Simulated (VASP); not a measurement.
# RuBr2 in VASP: a series of runs

RuBr2 is run at these levels: r2SCAN, PBEsol, LDA; tasks: single point, relaxation of cell and atoms.

Everything below comes from runs of VASP 6.6.1. Logs are shortened: lines on timing, memory, paths and dates and some standing lists are left out, and cuts for length are marked.

### 1 The cell of the first run

The cell holds a slab with vacuum, 3 atoms: a = 3.744 Å, b = 3.744 Å, c = 30.200 Å, α = 90.00°, β = 90.00°, γ = 120.00°.

### 2 Single point, r2SCAN

POSCAR reads:

```
RuBr2
1.0
    3.7442279224      0.0000000000      0.0000000000
   -1.8721139612      3.2425964984      0.0000000000
    0.0000000000      0.0000000000     30.2001116944
Ru Br
1 2
Direct
    0.0000000000      0.0000000000      0.2980121428
    0.3333333333      0.6666666667      0.3423956968
    0.6666666667      0.3333333333      0.2536285889
```

INCAR.step1 reads:

```
SYSTEM = RuBr2
PREC = Accurate ; ENCUT = 520
ISMEAR = 0 ; SIGMA = 0.01
LREAL = .False. ; LASPH = .True.
NELM = 100 ; LDIPOL = .True.
IDIPOL = 3 ; DIPOL = 0.5 0.5 0.298
NBANDS = 21 ; GGA = PE
ALGO = Normal ; EDIFF = 1E-4
LWAVE = .True. ; LCHARG = .False.
```

INCAR.step2 reads:

```
SYSTEM = RuBr2
PREC = Accurate ; ENCUT = 520
EDIFF = 1E-6 ; ISMEAR = 0
SIGMA = 0.01 ; LREAL = .False.
LASPH = .True. ; NELM = 100
ALGO = Normal ; ISIF = 2
LWAVE = .False. ; LCHARG = .True.
LDIPOL = .True. ; IDIPOL = 3
DIPOL = 0.5 0.5 0.298 ; METAGGA = R2SCAN
LMIXTAU = .True. ; LELF = .True.
LVHAR = .True. ; LVACPOTAV = .True.
NBANDS = 21 ; ISTART = 1
```

KPOINTS reads:

```
regular mesh
0
Gamma
  12 12 1
  0 0 0
```

Potentials or basis: VASP PAW PBE potentials, release 64 (Ru_pv, Br).

Command:

```
$ cat potpaw_PBE.64/Ru_pv/POTCAR potpaw_PBE.64/Br/POTCAR > POTCAR
$ cp INCAR.step1 INCAR
$ mpirun -np 1 vasp_std > vasp.out
$ cp INCAR.step2 INCAR
$ mpirun -np 1 vasp_std > vasp.out
```

OUTCAR:

```text
SYSTEM = RuBr2
   PREC = Accurate
   ENCUT = 520
   EDIFF = 1E-6
   ISMEAR = 0
   LREAL = .False.
   LASPH = .True.
   NELM = 100
   ISIF = 2
   METAGGA = R2SCAN
   ISTART = 1

 ion  position               nearest neighbor table
   1  0.000  0.000  0.298-   3 2.54   3 2.54   3 2.54   2 2.54   2 2.54   2 2.54
   2  0.333  0.667  0.342-   1 2.54   1 2.54   1 2.54
   3  0.667  0.333  0.254-   1 2.54   1 2.54   1 2.54

  LATTYP: Found a hexagonal cell.
 ALAT       =     3.7442279224
 C/A-ratio  =     8.0657781311

  Lattice vectors:

 A1 = (   3.7442279224,   0.0000000000,   0.0000000000)
 A2 = (  -1.8721139612,   3.2425964984,   0.0000000000)
 A3 = (   0.0000000000,   0.0000000000,  30.2001116944)

Analysis of symmetry for initial positions (statically):
=====================================================================
 Subroutine PRICEL returns:
 Original cell was already a primitive cell.

 Routine SETGRP: Setting up the symmetry group for a
 hexagonal supercell.

 Subroutine GETGRP returns: Found 12 space group operations
 (whereof  6 operations were pure point group operations)
 out of a pool of 24 trial point group operations.

The static configuration has the point symmetry C_3v.
 The point group associated with its full space group is D_3d.

Analysis of symmetry for dynamics (positions and initial velocities):
=====================================================================
 Subroutine PRICEL returns:
 Original cell was already a primitive cell.

 Routine SETGRP: Setting up the symmetry group for a
 hexagonal supercell.

 Subroutine GETGRP returns: Found 12 space group operations
 (whereof  6 operations were pure point group operations)
 out of a pool of 24 trial point group operations.

The dynamic configuration has the point symmetry C_3v.
 The point group associated with its full space group is D_3d.

 Subroutine INISYM returns: Found 12 space group operations
 (whereof  6 operations are pure point group operations),
 and found     1 'primitive' translations

----------------------------------------------------------------------------------------

                                     Primitive cell

  volume of cell :     366.6602

  direct lattice vectors                    reciprocal lattice vectors
     3.744227922  0.000000000  0.000000000     0.267077758  0.154197416  0.000000000
    -1.872113961  3.242596498  0.000000000     0.000000000  0.308394831  0.000000000
     0.000000000  0.000000000 30.200111694     0.000000000  0.000000000  0.033112460

  length of vectors
     3.744227922  3.744227922 30.200111694     0.308394831  0.308394831  0.033112460

  position of ions in fractional coordinates (direct lattice)
     0.000000000  0.000000000  0.298012143
     0.333333333  0.666666667  0.342395697
     0.666666667  0.333333333  0.253628589

  ion indices of the primitive-cell ions
   primitive index   ion index
                 1           1
                 2           2
                 3           3

----------------------------------------------------------------------------------------

 KPOINTS: regular mesh

Automatic generation of k-mesh.
 Grid dimensions read from file:
 generate k-points for:   12   12    1

 Generating k-lattice:

  Cartesian coordinates                     Fractional coordinates (reciprocal lattice)
     0.022256480  0.012849785  0.000000000     0.083333333  0.000000000  0.000000000
     0.000000000  0.025699569  0.000000000     0.000000000  0.083333333  0.000000000
     0.000000000  0.000000000  0.033112460     0.000000000  0.000000000  1.000000000

  Length of vectors
     0.025699569  0.025699569  0.033112460

  Shift w.r.t. Gamma in fractional coordinates (k-lattice)
     0.000000000  0.000000000  0.000000000

 Subroutine IBZKPT returns following result:
 ===========================================

 Found     19 irreducible k-points:

 Following reciprocal coordinates:
            Coordinates               Weight
  0.000000  0.000000  0.000000      1.000000
  0.083333  0.000000  0.000000      6.000000
  0.166667  0.000000  0.000000      6.000000
  0.250000  0.000000  0.000000      6.000000
  0.333333  0.000000  0.000000      6.000000
  0.416667  0.000000  0.000000      6.000000
[... 11 lines left out ...]
  0.333333  0.250000  0.000000     12.000000
  0.333333  0.333333  0.000000      2.000000
   k-points           NKPTS =     19   k-points in BZ     NKDIM =     19   number of bands    NBANDS=     21
   number of dos      NEDOS =    301   number of ions     NIONS =      3
   total plane-waves  NPLWV = 188160
   dimension x,y,z NGX =    28 NGY =   28 NGZ =  240
   dimension x,y,z NGXF=    56 NGYF=   56 NGZF=  480
   ions per type =               1   2
   NGX,Y,Z   is equivalent  to a cutoff of  12.43, 12.43, 13.21 a.u.
   NGXF,Y,Z  is equivalent  to a cutoff of  24.86, 24.86, 26.42 a.u.
 SYSTEM =  RuBr2
   PREC   = accura    normal or accurate (medium, high low for compatibility)
   ISTART =      1    job   : 0-new  1-cont  2-samecut
   ICHARG =      0    charge: 1-file 2-atom 10-const
   ISPIN  =      1    spin polarized calculation?
   LNONCOLLINEAR =      F non collinear calculations
   LSORBIT =      F    spin-orbit coupling
   LASPH  =      T    aspherical Exc in radial PAW
   ENCUT  =  520.0 eV  38.22 Ry    6.18 a.u.   6.96  6.96 56.15*2*pi/ulx,y,z
   NELM   =    100;   NELMIN=  2; NELMDL=  0     # of ELM steps
   EDIFF  = 0.1E-05   stopping-criterion for ELM
   LREAL  =      F    real-space projection
   EDIFFG = 0.1E-04   stopping-criterion for IOM
   NSW    =      0    number of steps for IOM
   IBRION =     -1    ionic relax: 0-MD 1-quasi-New 2-CG
   NFREE  =      0    steps in history (QN), initial steepest desc. (CG)
   ISIF   =      2    stress and relaxation
   ISYM   =      2    0-nonsym 1-usesym 2-fastsym
   POTIM  = 0.5000    time-step for ionic-motion
   TEBEG  =    0.0;   TEEND  =   0.0 temperature during run
   PSTRESS=    0.0 pullay stress
   NELECT =      28.0000    total number of electrons
   NUPDOWN=      -1.0000    fix difference up-down
   EMIN   =  10.00;   EMAX   =-10.00  energy-range for DOS
   EFERMI =   0.00;   METHOD = LEGACY
   ISMEAR =     0;   SIGMA  =   0.01  broadening in eV -4-tet -1-fermi 0-gaus
   EFERMI_NEDOS =   21; number of points for ismear=-14 and -15
   IALGO  =     38    algorithm
   IMIX   =      4    mixing-type and parameters
     AMIX     =   0.40;   BMIX     =  1.00
     AMIX_MAG =   1.60;   BMIX_MAG =  1.00
  volume/ion in A,a.u.               =     122.22       824.78
  Fermi-wavevector in a.u.,A,eV,Ry     =   0.694554  1.312517  6.563529  0.482406
  Thomas-Fermi vector in A             =   1.777080
   LORBIT       =      0    0 simple, 1 ext, 2 COOP (PROOUT), +10 PAW based schemes
   METAGGA = R2SCAN    functional components
   LHFCALC =     F    Hartree Fock is set to
   AEXX    =    0.0000 exact exchange contribution
   IVDW    =     0    specifies the selected vdW correction
   LEPSILON=     F    determine dielectric tensor
   LRPA    =     F    only Hartree local field effects (RPA)
 non-spin polarized calculation
 Gauss-broadening in eV      SIGMA  =   0.01
  energy-cutoff  :      520.00
  volume of cell :      366.66
 maximum number of plane-waves:      9920
 NGX is ok and might be reduce to    28
   NGX = 13   NGY = 13   NGZ =113

 dipolmoment           0.000000      0.000000     -0.000000 electrons x Angstroem

 number of electron      27.9999999 magnetization

 dipolmoment           0.000000      0.000000      0.000000 electrons x Angstroem

 Free energy of the ion-electron system (eV)
  ---------------------------------------------------
  ext. energy  EPLUGINS =         0.00000000
  ---------------------------------------------------
  free energy    TOTEN  =       -52.67204925 eV

  energy without entropy =      -52.67204925  energy(sigma->0) =      -52.67204925

 E-fermi :  -3.1888     XC(G=0):  -2.1614

 val. band max:       -3.3086546769   @ k =   0.2500   0.0000   0.0000
 cond. band min:      -1.7605476333   @ k =   0.2500   0.0000   0.0000
 fundamental gap:      1.5481070436
 Fermi energy:        -3.1888255721

 k-point     1 :       0.0000    0.0000    0.0000
  band No.  band energies     occupation
      1     -46.3982      2.00000
      2     -46.3982      2.00000
      3     -46.3550      2.00000
      4     -20.5170      2.00000
      5     -19.5956      2.00000
      6      -9.2390      2.00000
[... 13 lines left out ...]
     20       2.0530      0.00000
     21       2.3265      0.00000

 k-point     2 :       0.0833    0.0000    0.0000
  band No.  band energies     occupation
      1     -46.4003      2.00000
      2     -46.3987      2.00000
      3     -46.3546      2.00000
      4     -20.4709      2.00000
      5     -19.5942      2.00000
      6      -9.1753      2.00000
[... 13 lines left out ...]
     20       2.3932      0.00000
     21       2.4707      0.00000

 k-point     3 :       0.1667    0.0000    0.0000
  band No.  band energies     occupation
      1     -46.4060      2.00000
      2     -46.4000      2.00000
      3     -46.3535      2.00000
      4     -20.3413      2.00000
      5     -19.5912      2.00000
      6      -9.0091      2.00000
[... 13 lines left out ...]
     20       2.6926      0.00000
     21       2.8453      0.00000
[... 337 lines left out ...]
 k-point    18 :       0.3333    0.2500    0.0000
  band No.  band energies     occupation
      1     -46.4237      2.00000
      2     -46.4146      2.00000
      3     -46.3486      2.00000
      4     -19.6464      2.00000
      5     -19.6069      2.00000
      6      -9.2852      2.00000
[... 13 lines left out ...]
     20       5.2840      0.00000
     21       5.5372      0.00000

 k-point    19 :       0.3333    0.3333    0.0000
  band No.  band energies     occupation
      1     -46.4198      2.00000
      2     -46.4198      2.00000
      3     -46.3484      2.00000
      4     -19.6119      2.00000
      5     -19.6119      2.00000
      6      -9.0062      2.00000
[... 13 lines left out ...]
     20       5.1854      0.00000
     21       5.6102      0.00000

------------------------ aborting loop because EDIFF is reached ----------------------------------------

  FORCE on cell =-STRESS in cart. coord.  units (eV):
  Direction    XX          YY          ZZ          XY          YZ          ZX
  --------------------------------------------------------------------------------------
  -------------------------------------------------------------------------------------
  Total        0.0402309      0.0402309      0.0356894      0.0000000      0.0000000     -0.0000000
  in kB        0.1757951      0.1757951      0.1559503      0.0000000      0.0000000     -0.0000000
  external PRESSURE =       0.1691801 kB  Pullay stress =       0.0000000 kB

 VOLUME and BASIS-vectors are now :
 -----------------------------------------------------------------------------
  energy-cutoff  :      520.00
  volume of cell :      366.66
      direct lattice vectors                 reciprocal lattice vectors
     3.744227922  0.000000000  0.000000000     0.267077758  0.154197416  0.000000000
    -1.872113961  3.242596498  0.000000000     0.000000000  0.308394831  0.000000000
     0.000000000  0.000000000 30.200111694     0.000000000  0.000000000  0.033112460

 POSITION                                       TOTAL-FORCE (eV/Angst)
 -----------------------------------------------------------------------------------
      0.00000      0.00000      9.00000         0.000000      0.000000     -0.000000
     -0.00000      2.16173     10.34039        -0.000000     -0.000000      0.018372
      1.87211      1.08087      7.65961         0.000000      0.000000     -0.018372
 -----------------------------------------------------------------------------------
    total drift:                                0.000000     -0.000000      0.000137

  FREE ENERGIE OF THE ION-ELECTRON SYSTEM (eV)
  ---------------------------------------------------
  free  energy   TOTEN  =       -52.6720492464 eV

  energy  without entropy=      -52.6720492464  energy(sigma->0) =      -52.67204925

 vacuum level on the upper side and lower side of the slab         1.788         1.788
```

Run time: 7.3 min. Hardware: 1 thread of Intel Xeon 6975P-C (Granite Rapids), shared host; peak memory 0.56 GiB.

What came out:

* Free energy: -52.6720 eV
* Largest force: 0.018 eV/Å
* Band gap on the k mesh: 1.55 eV

Forces in eV/Å, atoms in the order of the input:
```
Ru   0.000  0.000  0.000
Br   0.000  0.000  0.018
Br   0.000  0.000 -0.018
```

Levels at points of the mesh, in eV from the valence-band top:
| k point | band 11 | band 12 | band 13 | band 14 | band 15 | band 16 | band 17 | band 18 |
| --- | --- | --- | --- | --- | --- | --- | --- | --- |
| (0.00, 0.00, 0.00) | -2.59 | -1.10 | -1.10 | -0.22 | 2.26 | 2.26 | 4.32 | 5.07 |
| (0.50, 0.00, 0.00) | -3.60 | -1.08 | -0.44 | -0.27 | 2.23 | 2.33 | 5.64 | 5.96 |

Caveat: the PAW data sets were made with another functional, which shifts forces and pressure a little.

### 3 Relaxation of cell and atoms, PBEsol

This run uses another cell than the first one.

INCAR reads:

```
PREC = Accurate
ENCUT = 600
EDIFF = 1E-6
ISMEAR = -1
SIGMA = 0.02
LREAL = F
LASPH = T
NELM = 60
ALGO = Normal
ISIF = 3
LWAVE = F
LCHARG = F
LDIPOL = T
IDIPOL = 3
DIPOL = 0.5 0.5 0.298
GGA = PS
IBRION = 2
NSW = 80
EDIFFG = -0.005
```

KPOINTS reads:

```
Automatic mesh
0
Gamma
  12 12 1
```

POSCAR reads:

```
RuBr2
1.0
    3.7782274125      0.0000000000      0.0000000000
   -1.8891137062      3.2720409205      0.0000000000
    0.0000000000      0.0000000000     30.2001116944
Ru Br
1 2
Direct
    0.0000000000      0.0000000000      0.2980121428
    0.3333333333      0.6666666667      0.3414446077
    0.6666666667      0.3333333333      0.2545796780
```

Potentials or basis: VASP PAW PBE potentials, release 64 (Ru_pv, Br).

Command:

```
$ cat potpaw_PBE.64/Ru_pv/POTCAR potpaw_PBE.64/Br/POTCAR > POTCAR
$ mpirun -np 1 vasp_std > vasp.out
```

It took 7.8 min on 1 thread of Intel Xeon 6975P-C (Granite Rapids), shared host; peak memory 0.65 GiB.

The run converged. Its results:

```
Free energy                           : -14.0870 eV
Relaxed cell                          : a = 3.721 Å, b = 3.721 Å, c = 29.887 Å, α = 90.00°, β = 90.00°, γ = 120.00°
Space group after relaxing (to 0.1 Å) : P-3m1 (No. 164)
Energy gained by relaxing             : 14.0 meV/atom
Ionic steps                           : 8
Largest force after relaxing          : 0.003 eV/Å
Band gap on the k mesh                : 1.08 eV
```

Forces in eV/Å, atoms in the order of the input:
```
Ru   0.000  0.000  0.000
Br   0.000  0.000  0.003
Br   0.000  0.000 -0.003
```

Step by step:
| step | energy change (eV) | largest force (eV/Å) | pressure (GPa) | volume (Å³) |
| --- | --- | --- | --- | --- |
| 1 | 0.0000 | 0.4893 | -0.73 | 373.35 |
| 2 | 0.0088 | 0.6371 | 0.96 | 343.66 |
| 3 | -0.0419 | 0.0045 | -0.01 | 358.62 |
| 4 | -0.0419 | 0.0153 | 0.01 | 358.33 |
| 5 | -0.0419 | 0.0028 | -0.01 | 358.53 |
| 6 | -0.0419 | 0.0045 | -0.01 | 358.50 |
| 7 | -0.0419 | 0.0066 | -0.01 | 358.47 |
| 8 | -0.0420 | 0.0034 | 0.00 | 358.36 |

Final structure:
```
Ru Br
1.0
     3.72093    0.00000    0.00000
    -1.86047    3.22242    0.00000
     0.00000    0.00000   29.88705
Ru Br
1 2
Direct
  0.00000 0.00000 0.29801
  0.33333 0.66667 0.34110
  0.66667 0.33333 0.25493
```

Levels at points of the mesh, in eV from the valence-band top:
```tsv
k point	band 12	band 13	band 14	band 15	band 16	band 17
(0.00, 0.00, 0.00)	-1.29	-1.29	-0.22	2.02	2.02	3.50
(0.50, 0.00, 0.00)	-1.20	-0.54	-0.39	1.92	1.94	5.04
```

Caveat: the relaxation moved the vacuum too, so the length across it says nothing of the material; the PAW data sets were made with another functional, which shifts forces and pressure a little.

### 4 Relaxation of cell and atoms, LDA

This run uses another cell than the first one.

INCAR reads:

```
SYSTEM = RuBr2
  PREC = Accurate
  ENCUT = 600
  EDIFF = 1E-6
  ISMEAR = -1
  SIGMA = 0.02
  LREAL = .False.
  LASPH = .True.
  NELM = 60
  ALGO = Normal
  ISIF = 3
  LWAVE = .False.
  LCHARG = .False.
  LDIPOL = .True.
  IDIPOL = 3
  DIPOL = 0.5 0.5 0.298
  IBRION = 2
  NSW = 80
  EDIFFG = -0.005
```

KPOINTS reads:

```
regular mesh
0
Gamma
  12 12 1
  0 0 0
```

POSCAR is that of step 3.

Potentials or basis: VASP PAW LDA potentials, release 64 (Ru_pv, Br).

Command:

```
$ cat potpaw_LDA.64/Ru_pv/POTCAR potpaw_LDA.64/Br/POTCAR > POTCAR
$ mpirun -np 1 vasp_std > vasp.out
```

It took 9.6 min on 1 thread of Intel Xeon 6975P-C (Granite Rapids), shared host; peak memory 0.5 GiB.

Results (log left out):

| Property | Result |
| --- | --- |
| Free energy | -15.1093 eV |
| Relaxed cell | a = 3.690 Å, b = 3.690 Å, c = 29.766 Å, α = 90.00°, β = 90.00°, γ = 120.00° |
| Space group after relaxing (to 0.1 Å) | P-3m1 (No. 164) |
| Energy gained by relaxing | 32.4 meV/atom |
| Ionic steps | 12 |
| Band gap on the k mesh | 1.05 eV (least direct gap 1.06 eV) |

Step by step:
```csv
step,energy change (eV),largest force (eV/Å),pressure (GPa),volume (Å³)
1,0.0000,0.7483,-1.12,373.35
2,0.0452,1.1600,1.78,328.43
3,-0.0972,0.0051,-0.02,351.70
4,-0.0972,0.0222,0.00,351.28
5,-0.0973,0.0158,0.00,351.16
6,-0.0973,0.0019,0.00,350.84
7,-0.0973,0.0054,0.00,350.96
8,-0.0973,0.0062,0.00,350.98
9,-0.0973,0.0111,0.00,351.07
10,-0.0973,0.0071,0.00,351.00
11,-0.0973,0.0061,0.00,350.98
12,-0.0973,0.0009,0.00,351.08
```

Final structure:
```xyz
3
Lattice="3.6904 0.0000 0.0000 -1.8452 3.1960 0.0000 0.0000 0.0000 29.7660" Properties=species:S:1:pos:R:3 pbc="T T T"
Ru    1.8452    3.1960    8.8706
Br    0.0000    2.1307   10.1493
Br    1.8452    1.0653    7.5920
```

Levels at points of the mesh, in eV from the valence-band top:
```tsv
k point	band 11	band 12	band 13	band 14	band 15	band 16	band 17	band 18
(0.00, 0.00, 0.00)	-2.69	-1.36	-1.36	-0.23	2.07	2.07	3.44	4.36
(0.50, 0.00, 0.00)	-3.71	-1.27	-0.58	-0.41	1.97	1.98	4.97	5.08
```

Caveat: the relaxation moved the vacuum too, so the length across it says nothing of the material.

### 5 The runs side by side

| task | level | potentials or basis | cell | cutoff (eV) | smearing | gap on the mesh (eV) | relaxed volume (Å³/atom) |
| --- | --- | --- | --- | --- | --- | --- | --- |
| single point | r2SCAN | VASP PAW PBE potentials, release 64 (Ru_pv, Br) | a = 3.744, b = 3.744, c = 30.200 Å, angles 90.0, 90.0, 120.0°, 3 atoms, atomic positions A | 520 | gaussian 0.01 eV | 1.55 | - |
| relaxation of cell and atoms | PBEsol | VASP PAW PBE potentials, release 64 (Ru_pv, Br) | relaxed from a = 3.778, b = 3.778, c = 30.200 Å, angles 90.0, 90.0, 120.0°, 3 atoms, atomic positions B | 600 | fermi-dirac 0.02 eV | 1.08 | 119.45 |
| relaxation of cell and atoms | LDA | VASP PAW LDA potentials, release 64 (Ru_pv, Br) | relaxed from a = 3.778, b = 3.778, c = 30.200 Å, angles 90.0, 90.0, 120.0°, 3 atoms, atomic positions B | 600 | fermi-dirac 0.02 eV | 1.05 | 117.03 |

Alike in all rows: no spin polarisation; k mesh 12 × 12 × 1.

Caveats: the PAW data sets were made with another functional, which shifts forces and pressure a little (at least some runs); the relaxation moved the vacuum too, so the length across it says nothing of the material (at least some runs).

Absolute energies hang on the potentials; compare differences alone.

Refining the calculation:

A setting needs another look in some of the VASP runs behind these results. ISIF = 3 relaxes the whole cell, including the vector across the vacuum. That length has no physical value to relax to, so the relaxed volume means nothing, and if the vacuum shrinks the periodic images begin to interact. Only the in-plane vectors should relax.

The runs in the next table were repeated with the change shown and all else as before. No other runs are compared here.

| run | change | quantity | first run | second run |
| --- | --- | --- | --- | --- |
| RuBr2, LDA, 12×12×1 mesh | third vector fixed | length of the vector across the vacuum (Å) | 29.766 | 30.200 |
| RuBr2, PBEsol, 12×12×1 mesh | third vector fixed | length of the vector across the vacuum (Å) | 29.887 | 30.200 |

The first runs' lengths across the vacuum, and their volumes, are artefacts of the relaxation.

All runs used VASP 6.6.1, the later ones in a build with local bug fixes that don't change this comparison. The second runs took 13 min to 14 min each on one core of an Intel Xeon, on a shared host.
